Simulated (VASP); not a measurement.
# Re in VASP: notebook, part 2 of 2

VASP 6.6.1.

## (4) Work function, PBEsol

This run uses another cell than the first one, of 21.27 Å³/atom, 0.722 times its volume.

INCAR reads:

```
SYSTEM = Re
PREC = Accurate
ENCUT = 520
EDIFF = 1E-6
ISMEAR = 1
SIGMA = 0.1
LREAL = .FALSE.
LASPH = .TRUE.
NELM = 100
ALGO = Normal
ISIF = 2
LWAVE = .FALSE.
LCHARG = .FALSE.
LDIPOL = .TRUE.
IDIPOL = 3
DIPOL = 0.5 0.5 0.500
GGA = PS
LVHAR = .TRUE.
LVACPOTAV = .TRUE.
```

KPOINTS reads:

```
regular mesh
0
G
  12 8 1
  0 0 0
```

POSCAR reads:

```
Re
1.0
    2.7600000000      0.0000000000      0.0000000000
    0.0000000000      4.4574000000      0.0000000000
    0.0000000000      0.0000000000     20.7478939448
Re
12
Direct
    0.0000000000      0.0000000000      0.1927906519
    0.5000000000      0.0000000000      0.3079941575
    0.5000000000      0.5000000000      0.2311918205
    0.0000000000      0.0000000000      0.4231976630
    0.0000000000      0.5000000000      0.3463953260
    0.5000000000      0.0000000000      0.5384011684
    0.5000000000      0.5000000000      0.4615988316
    0.0000000000      0.0000000000      0.6536046740
    0.0000000000      0.5000000000      0.5768023370
    0.5000000000      0.0000000000      0.7688081795
    0.5000000000      0.5000000000      0.6920058425
    0.0000000000      0.5000000000      0.8072093481
```

Potentials or basis: VASP PAW PBE potentials, release 64 (Re).

Command:

```
cat potpaw_PBE.64/Re/POTCAR > POTCAR
mpirun -np 1 vasp_std > vasp.out
```

OUTCAR:

```text
SYSTEM = Re
   PREC = Accurate
   ENCUT = 520
   EDIFF = 1E-6
   ISMEAR = 1
   LREAL = .FALSE.
   LASPH = .TRUE.
   NELM = 100
   ISIF = 2
   GGA = PS

 ion  position               nearest neighbor table
   1  0.000  0.000  0.193-   3 2.74   3 2.74   3 2.74   3 2.74   2 2.76   2 2.76
   2  0.500  0.000  0.308-   3 2.74   3 2.74   5 2.74   5 2.74   5 2.74   5 2.74   4 2.76   4 2.76
                             1 2.76   1 2.76
   3  0.500  0.500  0.231-   2 2.74   2 2.74   1 2.74   1 2.74   1 2.74   1 2.74   5 2.76   5 2.76

   4  0.000  0.000  0.423-   5 2.74   5 2.74   7 2.74   7 2.74   7 2.74   7 2.74   6 2.76   6 2.76
                             2 2.76   2 2.76
   5  0.000  0.500  0.346-   4 2.74   4 2.74   2 2.74   2 2.74   2 2.74   2 2.74   3 2.76   3 2.76
                             7 2.76   7 2.76
   6  0.500  0.000  0.538-   7 2.74   7 2.74   9 2.74   9 2.74   9 2.74   9 2.74   4 2.76   4 2.76
                             8 2.76   8 2.76
   7  0.500  0.500  0.462-   6 2.74   6 2.74   4 2.74   4 2.74   4 2.74   4 2.74   9 2.76   9 2.76
                             5 2.76   5 2.76
   8  0.000  0.000  0.654-   9 2.74   9 2.74  11 2.74  11 2.74  11 2.74  11 2.74  10 2.76  10 2.76
[... 1503 lines left out ...]
------------------------ aborting loop because EDIFF is reached ----------------------------------------

  FORCE on cell =-STRESS in cart. coord.  units (eV):
  Direction    XX          YY          ZZ          XY          YZ          ZX
  --------------------------------------------------------------------------------------
  -------------------------------------------------------------------------------------
  Total      -14.9759470    -16.7359523     -9.7685549      0.0000000      0.0000000      0.0000000
  in kB      -94.0026649   -105.0500589    -61.3163358      0.0000000      0.0000000      0.0000000
  external PRESSURE =     -86.7896865 kB  Pullay stress =       0.0000000 kB

 VOLUME and BASIS-vectors are now :
 -----------------------------------------------------------------------------
  energy-cutoff  :      520.00
  volume of cell :      255.25
      direct lattice vectors                 reciprocal lattice vectors
     2.760000000  0.000000000  0.000000000     0.362318841  0.000000000  0.000000000
     0.000000000  4.457400000  0.000000000     0.000000000  0.224346031  0.000000000
     0.000000000  0.000000000 20.747893945     0.000000000  0.000000000  0.048197663

 POSITION                                       TOTAL-FORCE (eV/Angst)
 -----------------------------------------------------------------------------------
      0.00000      0.00000      4.00000         0.000000      0.000000      1.656544
      1.38000      0.00000      6.39023         0.000000      0.000000     -0.968456
      1.38000      2.22870      4.79674         0.000000      0.000000     -0.211127
      0.00000      0.00000      8.78046         0.000000      0.000000      0.018545
      0.00000      2.22870      7.18697         0.000000      0.000000     -0.245625
      1.38000      0.00000     11.17069         0.000000      0.000000      0.016426
      1.38000      2.22870      9.57720         0.000000      0.000000     -0.016426
      0.00000      0.00000     13.56092         0.000000      0.000000      0.245625
      0.00000      2.22870     11.96743         0.000000      0.000000     -0.018545
      1.38000      0.00000     15.95115         0.000000      0.000000      0.211127
      1.38000      2.22870     14.35766         0.000000      0.000000      0.968456
      0.00000      2.22870     16.74789         0.000000      0.000000     -1.656544
 -----------------------------------------------------------------------------------
    total drift:                                0.000000     -0.000000      0.000000

  FREE ENERGIE OF THE ION-ELECTRON SYSTEM (eV)
  ---------------------------------------------------
  free  energy   TOTEN  =      -155.0737421129 eV

  energy  without entropy=     -155.0679991162  energy(sigma->0) =     -155.07182778
```

stdout:

```text
POSCAR found type information on POSCAR Re
 POSCAR found :  1 types and      12 ions
 scaLAPACK will be used
 -----------------------------------------------------------------------------
|                                                                             |
[... 39 lines left out ...]
|     field-free region was found. Please increase the size of  your cell     |
|     in the dimension of the dipole correction to obtain accurate            |
|     workfunction values.                                                    |
|                                                                             |
 -----------------------------------------------------------------------------
```

Wall time 25 min (1 thread of Intel Xeon 6975P-C (Granite Rapids), shared host); peak memory 0.54 GiB.

Results:

```yaml
Free_energy: -155.0737 eV
Largest_force: 1.657 eV/Å
Band_gap_on_the_k_mesh: none (metal or under the smearing width)
```

Forces in eV/Å, atoms in the order of the input:
```
Re   0.000  0.000  1.657
Re   0.000  0.000 -0.968
Re   0.000  0.000 -0.211
Re   0.000  0.000  0.019
Re   0.000  0.000 -0.246
Re   0.000  0.000  0.016
Re   0.000  0.000 -0.016
Re   0.000  0.000  0.246
Re   0.000  0.000 -0.019
Re   0.000  0.000  0.211
Re   0.000  0.000  0.968
Re   0.000  0.000 -1.657
```

Levels at points of the mesh, in eV from the Fermi level:
```csv
k point,band 39,band 40,band 41,band 42,band 43,band 44,band 45,band 46
"(0.00, 0.00, 0.00)",-0.72,-0.70,-0.56,-0.38,-0.35,-0.31,-0.11,-0.10
"(0.50, 0.00, 0.00)",-0.60,-0.42,-0.39,1.21,1.33,1.33,1.38,1.66
"(0.00, 0.50, 0.00)",-0.43,-0.43,0.12,0.12,0.30,0.30,0.35,0.35
"(0.50, 0.50, 0.00)",0.13,0.13,0.51,0.51,0.74,0.74,1.47,1.47
```

Caveat: the PAW data sets were made with another functional, which shifts forces and pressure a little. Spin-orbit coupling is left out, which matters for the levels of Re.

## (5) Work function, PBEsol

This run uses another cell than the first one, of 25.37 Å³/atom, 0.861 times its volume.

INCAR is that of step 4.

KPOINTS is that of step 4.

POSCAR reads:

```
Re
1.0
    2.7600000000      0.0000000000      0.0000000000
    0.0000000000      4.4574000000      0.0000000000
    0.0000000000      0.0000000000     24.7478939448
Re
12
Direct
    0.0000000000      0.0000000000      0.2424448728
    0.5000000000      0.0000000000      0.3390280456
    0.5000000000      0.5000000000      0.2746392638
    0.0000000000      0.0000000000      0.4356112182
    0.0000000000      0.5000000000      0.3712224364
    0.5000000000      0.0000000000      0.5321943908
    0.5000000000      0.5000000000      0.4678056092
    0.0000000000      0.0000000000      0.6287775636
    0.0000000000      0.5000000000      0.5643887818
    0.5000000000      0.0000000000      0.7253607362
    0.5000000000      0.5000000000      0.6609719544
    0.0000000000      0.5000000000      0.7575551272
```

Potentials or basis: VASP PAW PBE potentials, release 64 (Re).

Command:

```
cat potpaw_PBE.64/Re/POTCAR > POTCAR
mpirun -np 1 vasp_std > vasp.out
```

OUTCAR:

```text
SYSTEM = Re
   PREC = Accurate
   ENCUT = 520
   EDIFF = 1E-6
   ISMEAR = 1
   LREAL = .FALSE.
   LASPH = .TRUE.
   NELM = 100
   ISIF = 2
   GGA = PS

 ion  position               nearest neighbor table
   1  0.000  0.000  0.242-   3 2.74   3 2.74   3 2.74   3 2.74   2 2.76   2 2.76
   2  0.500  0.000  0.339-   5 2.74   5 2.74   5 2.74   5 2.74   3 2.74   3 2.74   4 2.76   4 2.76
                             1 2.76   1 2.76
   3  0.500  0.500  0.275-   2 2.74   2 2.74   1 2.74   1 2.74   1 2.74   1 2.74   5 2.76   5 2.76

   4  0.000  0.000  0.436-   5 2.74   5 2.74   7 2.74   7 2.74   7 2.74   7 2.74   2 2.76   6 2.76
                             6 2.76   2 2.76
   5  0.000  0.500  0.371-   2 2.74   2 2.74   2 2.74   2 2.74   4 2.74   4 2.74   3 2.76   3 2.76
                             7 2.76   7 2.76
   6  0.500  0.000  0.532-   7 2.74   7 2.74   9 2.74   9 2.74   9 2.74   9 2.74   4 2.76   4 2.76
                             8 2.76   8 2.76
   7  0.500  0.500  0.468-   6 2.74   6 2.74   4 2.74   4 2.74   4 2.74   4 2.74   9 2.76   9 2.76
                             5 2.76   5 2.76
[... 1504 lines left out ...]
------------------------ aborting loop because EDIFF is reached ----------------------------------------

  FORCE on cell =-STRESS in cart. coord.  units (eV):
  Direction    XX          YY          ZZ          XY          YZ          ZX
  --------------------------------------------------------------------------------------
  -------------------------------------------------------------------------------------
  Total      -14.9697363    -16.7291976     -9.7672439      0.0000000      0.0000000      0.0000000
  in kB      -78.7763395    -88.0352816    -51.3988827      0.0000000      0.0000000      0.0000000
  external PRESSURE =     -72.7368346 kB  Pullay stress =       0.0000000 kB

 VOLUME and BASIS-vectors are now :
 -----------------------------------------------------------------------------
  energy-cutoff  :      520.00
  volume of cell :      304.46
      direct lattice vectors                 reciprocal lattice vectors
     2.760000000  0.000000000  0.000000000     0.362318841  0.000000000  0.000000000
     0.000000000  4.457400000  0.000000000     0.000000000  0.224346031  0.000000000
     0.000000000  0.000000000 24.747893945     0.000000000  0.000000000  0.040407479

 POSITION                                       TOTAL-FORCE (eV/Angst)
 -----------------------------------------------------------------------------------
      0.00000      0.00000      6.00000         0.000000      0.000000      1.658115
      1.38000      0.00000      8.39023         0.000000      0.000000     -0.965425
      1.38000      2.22870      6.79674         0.000000      0.000000     -0.207115
      0.00000      0.00000     10.78046         0.000000      0.000000      0.019047
      0.00000      2.22870      9.18697         0.000000      0.000000     -0.241601
      1.38000      0.00000     13.17069         0.000000      0.000000      0.016047
      1.38000      2.22870     11.57720         0.000000      0.000000     -0.016047
      0.00000      0.00000     15.56092         0.000000      0.000000      0.241601
      0.00000      2.22870     13.96743         0.000000      0.000000     -0.019047
      1.38000      0.00000     17.95115         0.000000      0.000000      0.207115
      1.38000      2.22870     16.35766         0.000000      0.000000      0.965425
      0.00000      2.22870     18.74789         0.000000      0.000000     -1.658115
 -----------------------------------------------------------------------------------
    total drift:                                0.000000      0.000000      0.000000

  FREE ENERGIE OF THE ION-ELECTRON SYSTEM (eV)
  ---------------------------------------------------
  free  energy   TOTEN  =      -155.0731987584 eV

  energy  without entropy=     -155.0677112760  energy(sigma->0) =     -155.07136960

 vacuum level on the upper side and lower side of the slab         7.364         7.364
```

OSZICAR:

```text
N       E                     dE             d eps       ncg     rms          rms(c)
DAV:   1     0.161976644280E+04    0.16198E+04   -0.24844E+04  4812   0.181E+03
[... lines left out ...]
DAV:  67    -0.155073254160E+03   -0.17579E-04   -0.39790E-05  4728   0.614E-02    0.416E-01
DAV:  68    -0.155073245963E+03    0.81976E-05   -0.86004E-06  3472   0.608E-02    0.369E-01
DAV:  69    -0.155073226033E+03    0.19930E-04   -0.34083E-05  5332   0.782E-02    0.233E-01
DAV:  70    -0.155073208065E+03    0.17968E-04   -0.76810E-05  6592   0.116E-01    0.149E-01
DAV:  71    -0.155073200699E+03    0.73652E-05   -0.12630E-05  3368   0.692E-02    0.107E-01
DAV:  72    -0.155073198686E+03    0.20139E-05   -0.13843E-05  4528   0.297E-02    0.533E-02
DAV:  73    -0.155073198758E+03   -0.72942E-07   -0.15734E-06  2482   0.286E-02
   1 F= -.15507320E+03 E0= -.15507137E+03  d E =-.548748E-02
```

Run time: 36 min. Hardware: 1 thread of Intel Xeon 6975P-C (Granite Rapids), shared host; peak memory 0.67 GiB.

Results:

```
Free energy                     : -155.0732 eV
Largest force                   : 1.658 eV/Å
Band gap on the k mesh          : none (metal or under the smearing width)
Work function of the upper face : 4.82 eV
Work function of the lower face : 4.82 eV
```

Forces on the atoms (eV/Å):
```
Re   0.000  0.000  1.658
Re   0.000  0.000 -0.965
Re   0.000  0.000 -0.207
Re   0.000  0.000  0.019
Re   0.000  0.000 -0.242
Re   0.000  0.000  0.016
Re   0.000  0.000 -0.016
Re   0.000  0.000  0.242
Re   0.000  0.000 -0.019
Re   0.000  0.000  0.207
Re   0.000  0.000  0.965
Re   0.000  0.000 -1.658
```

Levels at points of the mesh, in eV from the Fermi level:
```tsv
k point	band 40	band 41	band 42	band 43	band 44	band 45
(0.00, 0.00, 0.00)	-0.70	-0.56	-0.38	-0.35	-0.31	-0.11
(0.50, 0.00, 0.00)	-0.42	-0.39	1.21	1.33	1.33	1.38
(0.00, 0.50, 0.00)	-0.43	0.12	0.12	0.30	0.30	0.35
(0.50, 0.50, 0.00)	0.13	0.51	0.51	0.74	0.74	1.47
```

Caveat: the PAW data sets were made with another functional, which shifts forces and pressure a little. Spin-orbit coupling is left out, which matters for the levels of Re.

## (6) The runs side by side

```tsv
cell	vacuum (Å)	gap on the mesh (eV)	largest force (eV/Å)	work function (eV)
Pmma, 29.47 Å³/atom	16	none	1.66	4.83
Pmma, 18.2 Å³/atom	5	none	1.50	-
Pmma, 21.27 Å³/atom	8	none	1.66	-
Pmma, 25.37 Å³/atom	12	none	1.66	4.82
```

Alike in all rows: task work function; level PBEsol; potentials or basis VASP PAW PBE potentials, release 64 (Re); no spin polarisation; k mesh 12 × 8 × 1; cutoff (eV) 520; smearing methfessel-paxton 0.1 eV.

Every run on the cell as given and a fine mesh finds a metal.

Caveats: the PAW data sets were made with another functional, which shifts forces and pressure a little.

Absolute energies hang on the potentials; compare differences alone.

A second look at the settings:

The output of one of the VASP runs behind these results (Re, PBEsol, 12×8×1 mesh; its input isn't in this part, but step 6 uses its results) holds a warning:

```
The minimum charge density times volume of the cell along the axis
of the dipole correction is larger 1E-1, which could mean that your
workfunction is not accurate as there is no field free region in
your cell. Please consider either increasing the size of your cell
along the dipole correction (vacuum dimension) or perhaps
increasing the precision of your calculation.
```

The vacuum is too thin. The density hasn't died away where the dipole correction puts its step in the potential, so the correction isn't reliable.

The run was repeated with 8 Å more vacuum around the slab, and nothing else changed.

The warning no longer appears.

|  | first run | second run |
| --- | --- | --- |
| energy per atom, σ → 0 (eV) | -12.9294 | -12.9226 |
| largest force on an atom, counting any that are held fixed (eV/Å) | 1.502 | 1.660 |

With the change the largest force rises by 0.158 eV/Å and the energy per atom rises by 0.0068 eV. As far as this setting goes, the second run's values are the better ones. The other settings are as before, and weren't tested. A separate warning, that VASP found no points to average the vacuum level over, does appear in that run's output, so the level should be checked against the potential. The second run is a new one, and none of those above.

Both runs used VASP 6.6.1, the later one in a build with local bug fixes that don't change this comparison. The second took 88 min on one core of an Intel Xeon Platinum 8375C, on a shared host.
